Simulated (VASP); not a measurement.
# GW on AlP: a test of the settings, part 2 of 2

How far does the GW correction to the gap of AlP depend on the settings? The starting structure is a computed structure from the Materials Project. Cell and atoms stay as given.

VASP 6.6.1.

Results so far: G0W0 (response cutoff 100 eV, 4×4×4 mesh) 2.16 eV; G0W0 (response cutoff 160 eV, 4×4×4 mesh) 2.28 eV; G0W0 (response cutoff 240 eV, 4×4×4 mesh) 2.34 eV.

**5. GW0 with iterated eigenvalues (response cutoff 160 eV, 4×4×4 mesh)**

Level of this step: evGW0 on LDA; plane waves and PAW (P_GW, Al_GW) (VASP).

It reads the orbitals and their derivatives (WAVECAR and WAVEDER) of a run with the empty bands, which follows a ground-state run; neither is shown.

INCAR

```
SYSTEM = AlP
PREC = Accurate
ENCUT = 300
ISMEAR = 0
SIGMA = 0.01
LREAL = .FALSE.
GGA = CA
NBANDS = 192
ALGO = EVGW0
NELMGW = 4
ENCUTGW = 160
NOMEGA = 40
PRECFOCK = Fast
NBANDSGW = 12
LWAVE = .FALSE.
LCHARG = .FALSE.
```

POSCAR

```
AlP
1.0
    0.0000000000      2.7364837130      2.7364837130
    2.7364837130      0.0000000000      2.7364837130
    2.7364837130      2.7364837130      0.0000000000
P Al
1 1
Direct
    0.2500000000      0.2500000000      0.2500000000
    0.0000000000      0.0000000000      0.0000000000
```

KPOINTS

```
Automatic mesh
0
Gamma
4 4 4
0 0 0
```

Potentials, in the order of the species: P_GW and Al_GW (LDA family, release 64).

On the command line:

```
mpirun -np 4 vasp_std
```

The program printed:

```text
[banner, memory and clock lines left out]
running    4 mpi-ranks, on    1 nodes
[...]
[... a notice as in an earlier step ...]

 LDA part: xc-table for (Slater(with rela. corr.)+CA(PZ))
 , standard interpolation
 found WAVECAR, reading the header
 POSCAR, INCAR and KPOINTS ok, starting setup
[...]
reading WAVECAR
 the WAVECAR file was read successfully
 initial charge from wavefunction
 available memory per node:     67.91 GB, setting MAXMEM to     69542

 The Fermi energy was updated, please check that it is located mid-gap
 values below the HOMO (VB) or above the LUMO (CB) will cause erroneous energies
 E-fermi :   4.4647

 calculate exact exchange contribution
 the WAVEDER file was read successfully
energies w=
    0.000    0.000    0.595    0.000    1.187    0.000    1.772    0.000
    2.347    0.000    2.911    0.000    3.463    0.000    4.002    0.000
    4.530    0.000    5.047    0.000    5.554    0.000    6.055    0.000
[...]
total number of BLAS operations        162.14 Gflops
NQ=   4    0.2500    0.2500    0.0000,
|.........|.........|.........|.........|.........|.........|.........|.........
 performed        882000 updates of chi_q(r,r)
 total number of BLAS operations        228.59 Gflops
NQ=   5    0.5000    0.2500    0.0000,
|.........|.........|.........|.........|.........|.........|.........|.........
 performed       1245000 updates of chi_q(r,r)
 total number of BLAS operations        331.38 Gflops
NQ=   6   -0.2500    0.2500    0.0000,
|.........|.........|.........|.........|.........|.........|.........|.........
 performed       1571000 updates of chi_q(r,r)
 total number of BLAS operations        427.71 Gflops
NQ=   7    0.5000    0.5000    0.0000,
|.........|.........|.........|.........|.........|.........|.........|.........
 performed       1768000 updates of chi_q(r,r)
 total number of BLAS operations        484.79 Gflops
NQ=   8   -0.2500    0.5000    0.2500,
|.........|.........|.........|.........|.........|.........|.........|.........
 performed       2020000 updates of chi_q(r,r)
 total number of BLAS operations        565.72 Gflops
 resolving degeneracies of screened two electron integrals

 calculate QP shifts <psi_nk| G(iteration)W_0 |psi_nk>: iteration 4
 entering main loop
```

It took 39 s on 4 MPI ranks of Intel Xeon 6975P-C (Granite Rapids), shared host; peak memory 0.74 GiB.

From OUTCAR (step 5):

```text
 QP shifts <psi_nk| G(iteration)W_0 |psi_nk>: iteration 2
 k-point   1 :       0.0000    0.0000    0.0000
  band No. old QP-enery  QP-energies   sigma(KS)   T+V_ion+V_H  V^pw_x(r,r')   Z            occupation Imag(sigma)
      1      -8.2913      -8.4634     -12.0014       3.4526     -18.3474       0.6685       2.0000       1.2592
      2       3.1539       3.0581     -12.7996      15.8269     -14.0813       0.7569       2.0000       0.0441
      3       3.1539       3.0581     -12.7996      15.8269     -14.0813       0.7569       2.0000       0.0441
      4       3.1539       3.0581     -12.7996      15.8269     -14.0813       0.7569       2.0000       0.0441
      5       7.2487       7.3111      -9.9527      17.2832      -5.5607       0.7635       0.0000      -0.1292
      6       8.6419       8.7090      -9.3316      18.0623      -4.8183       0.7555       0.0000      -0.1388
      7       8.6419       8.7090      -9.3316      18.0623      -4.8183       0.7555       0.0000      -0.1388
      8       8.6419       8.7090      -9.3316      18.0623      -4.8183       0.7555       0.0000      -0.1388
    ...

 QP shifts <psi_nk| G(iteration)W_0 |psi_nk>: iteration 3
 k-point   1 :       0.0000    0.0000    0.0000
  band No. old QP-enery  QP-energies   sigma(KS)   T+V_ion+V_H  V^pw_x(r,r')   Z            occupation Imag(sigma)
      1      -8.4634      -8.5100     -11.9857       3.4526     -18.3474       0.6683       2.0000       1.2661
      2       3.0581       3.0408     -12.7917      15.8269     -14.0813       0.7566       2.0000       0.0445
      3       3.0581       3.0408     -12.7917      15.8269     -14.0813       0.7566       2.0000       0.0445
      4       3.0581       3.0408     -12.7917      15.8269     -14.0813       0.7566       2.0000       0.0445
      5       7.3111       7.3194      -9.9613      17.2832      -5.5607       0.7638       0.0000      -0.1294
      6       8.7090       8.7189      -9.3401      18.0623      -4.8183       0.7558       0.0000      -0.1392
      7       8.7090       8.7189      -9.3401      18.0623      -4.8183       0.7558       0.0000      -0.1392
      8       8.7090       8.7189      -9.3401      18.0623      -4.8183       0.7558       0.0000      -0.1392
    ...

 QP shifts <psi_nk| G(iteration)W_0 |psi_nk>: iteration 4
 k-point   1 :       0.0000    0.0000    0.0000
  band No. old QP-enery  QP-energies   sigma(KS)   T+V_ion+V_H  V^pw_x(r,r')   Z            occupation Imag(sigma)
      1      -8.5100      -8.5219     -11.9804       3.4526     -18.3474       0.6667       2.0000       1.2690
      2       3.0408       3.0373     -12.7907      15.8269     -14.0813       0.7568       2.0000       0.0446
      3       3.0408       3.0373     -12.7907      15.8269     -14.0813       0.7568       2.0000       0.0446
      4       3.0408       3.0373     -12.7907      15.8269     -14.0813       0.7568       2.0000       0.0446
      5       7.3194       7.3203      -9.9626      17.2832      -5.5607       0.7648       0.0000      -0.1294
      6       8.7189       8.7203      -9.3415      18.0623      -4.8183       0.7557       0.0000      -0.1393
      7       8.7189       8.7203      -9.3415      18.0623      -4.8183       0.7557       0.0000      -0.1393
      8       8.7189       8.7203      -9.3415      18.0623      -4.8183       0.7557       0.0000      -0.1393
    ...

[... 3 parts as in an earlier step ...]

[... 1 further part left out ...]
[key lines of the parts left out:]
E-fermi :   4.4647
```

GW0 with iterated eigenvalues (response cutoff 160 eV, 4×4×4 mesh): the quasiparticle gap on this mesh is 2.437 eV, +1.014 eV from the LDA gap on the same points, with 192 bands.

**6. G0W0 (response cutoff 100 eV, 6×6×6 mesh)**

It reads the orbitals and their derivatives (WAVECAR and WAVEDER) of a run with the empty bands, which follows a ground-state run; neither is shown.

INCAR: that of step 5 with these lines changed.

```diff
@@ -7,6 +7,6 @@
 GGA = CA
-NBANDS = 192
+NBANDS = 96
 ALGO = EVGW0
-NELMGW = 4
-ENCUTGW = 160
+NELMGW = 1
+ENCUTGW = 100
 NOMEGA = 40
```

POSCAR is that of step 5.

KPOINTS

```
Automatic mesh
0
Gamma
6 6 6
0 0 0
```

On the command line:

```
mpirun -np 4 vasp_std
```

The program printed:

```text
[banner, memory and clock lines left out]
running    4 mpi-ranks, on    1 nodes
[...]
[... a notice as in an earlier step ...]

 LDA part: xc-table for (Slater(with rela. corr.)+CA(PZ))
 , standard interpolation
 found WAVECAR, reading the header
 POSCAR, INCAR and KPOINTS ok, starting setup
[...]
reading WAVECAR
 the WAVECAR file was read successfully
 initial charge from wavefunction
 available memory per node:     67.82 GB, setting MAXMEM to     69445

 The Fermi energy was updated, please check that it is located mid-gap
 values below the HOMO (VB) or above the LUMO (CB) will cause erroneous energies
 E-fermi :   4.4444

 calculate exact exchange contribution
 the WAVEDER file was read successfully
energies w=
    0.000    0.000    0.605    0.000    1.206    0.000    1.800    0.000
    2.385    0.000    2.958    0.000    3.519    0.000    4.068    0.000
    4.604    0.000    5.129    0.000    5.645    0.000    6.154    0.000
[...]
total number of BLAS operations        308.44 Gflops
NQ=  12   -0.3333    0.3333    0.0000,
|.........|.........|.........|.........|.........|.........|.........|.........
 performed       5052000 updates of chi_q(r,r)
 total number of BLAS operations        347.36 Gflops
NQ=  13    0.5000    0.5000    0.0000,
|.........|.........|.........|.........|.........|.........|.........|.........
 performed       5316000 updates of chi_q(r,r)
 total number of BLAS operations        365.30 Gflops
NQ=  14    0.5000    0.3333    0.1667,
|.........|.........|.........|.........|.........|.........|.........|.........
 performed       5935000 updates of chi_q(r,r)
 total number of BLAS operations        406.36 Gflops
NQ=  15   -0.3333    0.3333    0.1667,
|.........|.........|.........|.........|.........|.........|.........|.........
 performed       6517000 updates of chi_q(r,r)
 total number of BLAS operations        447.57 Gflops
NQ=  16   -0.3333    0.5000    0.1667,
|.........|.........|.........|.........|.........|.........|.........|.........
 performed       6996000 updates of chi_q(r,r)
 total number of BLAS operations        484.39 Gflops
 resolving degeneracies of screened two electron integrals

 calculate QP shifts <psi_nk| G(iteration)W_0 |psi_nk>: iteration 1
 entering main loop
```

Run time: 43 s. Hardware: 4 MPI ranks; peak memory 0.8 GiB.

From OUTCAR (step 6):

```text
 QP shifts <psi_nk| G(iteration)W_0 |psi_nk>: iteration 1
 for sc-GW calculations column KS-energies equals QP-energies in previous step
 and V_xc(KS)=  KS-energies - (<T + V_ion + V_H > + <T+V_H+V_ion>^1  + <V_x>^1)
 k-point   1 :       0.0000    0.0000    0.0000
  band No.  KS-energies  QP-energies   sigma(KS)   V_xc(KS)     V^pw_x(r,r')   Z            occupation Imag(sigma)
      1      -7.7507      -8.1563     -11.7895     -11.1804     -18.3637       0.6660       2.0000       1.2942
      2       3.7175       3.3076     -12.6127     -12.0704     -13.8789       0.7558       2.0000       0.0854
      3       3.7175       3.3076     -12.6127     -12.0704     -13.8789       0.7558       2.0000       0.0854
      4       3.7175       3.3076     -12.6127     -12.0704     -13.8789       0.7558       2.0000       0.0854
      5       6.7695       7.3671      -9.7157     -10.4942      -5.7714       0.7676       0.0000      -0.0845
      6       8.1723       8.7394      -9.1387      -9.8873      -4.9028       0.7574       0.0000      -0.1013
      7       8.1723       8.7394      -9.1387      -9.8873      -4.9028       0.7574       0.0000      -0.1013
      8       8.1723       8.7394      -9.1387      -9.8873      -4.9028       0.7574       0.0000      -0.1013
    ...

[... 1 part as in an earlier step ...]

[... 2 further parts left out ...]
[key lines of the parts left out:]
E-fermi :   4.4444
```

G0W0 (response cutoff 100 eV, 6×6×6 mesh): the quasiparticle gap on this mesh is 2.205 eV, +0.752 eV from the LDA gap on the same points, with 96 bands.

**7. The runs compared**

```csv
run,LDA gap on the mesh (eV),GW gap (eV),correction (eV),bands
"G0W0 (response cutoff 100 eV, 4×4×4 mesh)",1.423,2.16,0.736,96
"G0W0 (response cutoff 160 eV, 4×4×4 mesh)",1.423,2.281,0.858,192
"G0W0 (response cutoff 240 eV, 4×4×4 mesh)",1.423,2.341,0.918,348
"GW0 with iterated eigenvalues (response cutoff 160 eV, 4×4×4 mesh)",1.423,2.437,1.014,192
"G0W0 (response cutoff 100 eV, 6×6×6 mesh)",1.454,2.205,0.752,96
```

**8. Results**

```yaml
gap_g0w0_response_cutoff_100_ev_4x4x4_mesh: 2.160 eV
gap_g0w0_response_cutoff_160_ev_4x4x4_mesh: 2.281 eV
gap_g0w0_response_cutoff_240_ev_4x4x4_mesh: 2.341 eV
gap_gw0_with_iterated_eigenvalues_response_cutoff_160_ev_4x4x4_mesh: 2.437 eV
gap_g0w0_response_cutoff_100_ev_6x6x6_mesh: 2.205 eV
```

**Reading.** The correction to the LDA gap of AlP is +0.736 eV at a response cutoff of 100 eV, +0.858 eV at a response cutoff of 160 eV, +0.918 eV at a response cutoff of 240 eV. The number of bands rises with the cutoff. On a 6×6×6 mesh in place of 4×4×4 the correction is +0.752 eV against +0.736 eV. The quasiparticle gap is indirect in all runs, and the LDA gap on the same mesh may lie between other points, in which case the correction mixes two transitions. Iterating the eigenvalues in G raises the gap by +0.156 eV. From a response cutoff of 160 to 240 eV the correction still moves by +0.060 eV, so cutoff and bands aren't shown to be converged. The LDA gap along the bands, from another run on this structure, is 1.455 eV. On the 4×4×4 mesh it is 1.423 eV, lower, since the two runs differ in mesh, cutoff and data sets. On the 6×6×6 mesh it is 1.454 eV, so this mesh comes close to the edges. Further runs on this material are not shown.

**Going back to the frequency grid**

One setting of the run of step 5 needs a second look, although the log doesn't warn of it: the frequency grid. The input set NOMEGA = 40 and nothing else about the grid, which reaches 187 eV with a spacing of 0.55 eV near 10 eV. A coarse grid also brings a wide broadening, because the default CSHIFT goes as OMEGAMAX/NOMEGA, and that shifts the quasiparticle levels.

The rerun takes more frequencies, sets the end of the grid's dense part (OMEGAMAX), and fixes CSHIFT so that grid and broadening can be tested one at a time. After a fresh ground state and empty bands, the GW step runs with these changes:

```diff
-NOMEGA = 40
+NOMEGA = 384
+MAXMEM = 1400
+OMEGAMAX = 30
+CSHIFT = 0.2
```

MAXMEM only caps each rank's memory. Started by `mpirun -np 8 vasp_std`, it gives these band edges in OUTCAR:

```text
 k-point   1 :       0.0000    0.0000    0.0000
  band No. old QP-enery  QP-energies   sigma(KS)   T+V_ion+V_H  V^pw_x(r,r')   Z            occupation Imag(sigma)
    ...
      4       3.0666       3.0637     -12.7641      15.8269     -14.0813       0.7599       2.0000       0.0147
    ...
 k-point   7 :       0.5000    0.5000    0.0000
  band No. old QP-enery  QP-energies   sigma(KS)   T+V_ion+V_H  V^pw_x(r,r')   Z            occupation Imag(sigma)
    ...
      5       5.4701       5.4707      -8.2903      13.7612      -4.4483       0.7879       0.0000      -0.0481
```

One finer run alone wouldn't show convergence, so it is part of a series:

| run | NOMEGA | OMEGAMAX (eV) | CSHIFT (eV) | spacing near 10 eV (eV) | gap (eV) | wall time |
| --- | --- | --- | --- | --- | --- | --- |
| first run | 40 | default | default | 0.55 | 2.437 | 39 s |
| the same again | 40 | default | default | 0.55 | 2.436 | 3.2 min |
| test | 192 | 30 | 0.4 | 0.29 | 2.422 | 4.4 min |
| test | 192 | 30 | 0.2 | 0.29 | 2.407 | 4.3 min |
| rerun | 384 | 30 | 0.2 | 0.15 | 2.407 | 6 min |

Doubling the grid from 192 to 384 points moves the gap by under 1 meV. Halving the broadening from 0.4 to 0.2 eV moves it by 15 meV. The rerun is thus converged in the frequency integration to about 0.02 eV. The first run was on 4 MPI ranks of Intel Xeon 6975P-C (Granite Rapids), shared host. The new runs used another build of VASP 6.6.1, on 8 MPI ranks of AMD EPYC (Zen 3) in a virtual machine, shared host.

Each of these GW runs was repeated in this way:

| run | first gap (eV) | rerun (eV) | change (eV) | direct gap (eV) | NOMEGA | last doubling (eV) | wall time, on various hosts |
| --- | --- | --- | --- | --- | --- | --- | --- |
| G0W0 on LDA, 96 bands, ENCUTGW 100 eV, 4×4×4 mesh | 2.160 | 2.141 | -0.019 | 4.046 → 4.022 | 40 → 384 | -0.001 | 5 s (4 ranks) → 20 s (4 ranks) |
| G0W0 on LDA, 192 bands, ENCUTGW 160 eV, 4×4×4 mesh | 2.281 | 2.259 | -0.022 | 4.095 → 4.067 | 40 → 384 | -0.002 | 10 s (4 ranks) → 48 s (4 ranks) |
| evGW0 on LDA, 192 bands, ENCUTGW 160 eV, 4×4×4 mesh (step 5) | 2.437 | 2.407 | -0.030 | 4.283 → 4.246 | 40 → 384 | 0.000 | 39 s (4 ranks) → 6 min (8 ranks) |
| G0W0 on LDA, 348 bands, ENCUTGW 240 eV, 4×4×4 mesh | 2.341 | 2.314 | -0.027 | 4.112 → 4.082 | 40 → 384 | -0.003 | 45 s (4 ranks) → 2.6 min (6 ranks) |
| G0W0 on LDA, 96 bands, ENCUTGW 100 eV, 6×6×6 mesh (step 6) | 2.205 | 2.191 | -0.014 | 4.059 → 4.041 | 40 → 384 | 0.000 | 43 s (4 ranks) → 70 s (8 ranks) |

The coarse grids put every gap too high, by 0.01 to 0.03 eV. The reruns' values replace them. Differences between these gaps change by up to 0.016 eV. Anything else that rests on VASP's first quasiparticle levels still carries the first grid's error. Convergence in the bands, the response cutoff and the k mesh is a separate matter, which this test doesn't settle.

[Lines on the potential files, build, host, timing and source positions are cut from VASP's logs without a mark.]

[Logs are printed without paths, hosts, clocks, repeated set-up lines and the standing remarks that a program may print on its own settings, such as how far it seeks lower states.]

[Hosts, paths, dates, database ids (printed as entryN), source tags and the programs' standing remarks are cut or masked in the printed files.]
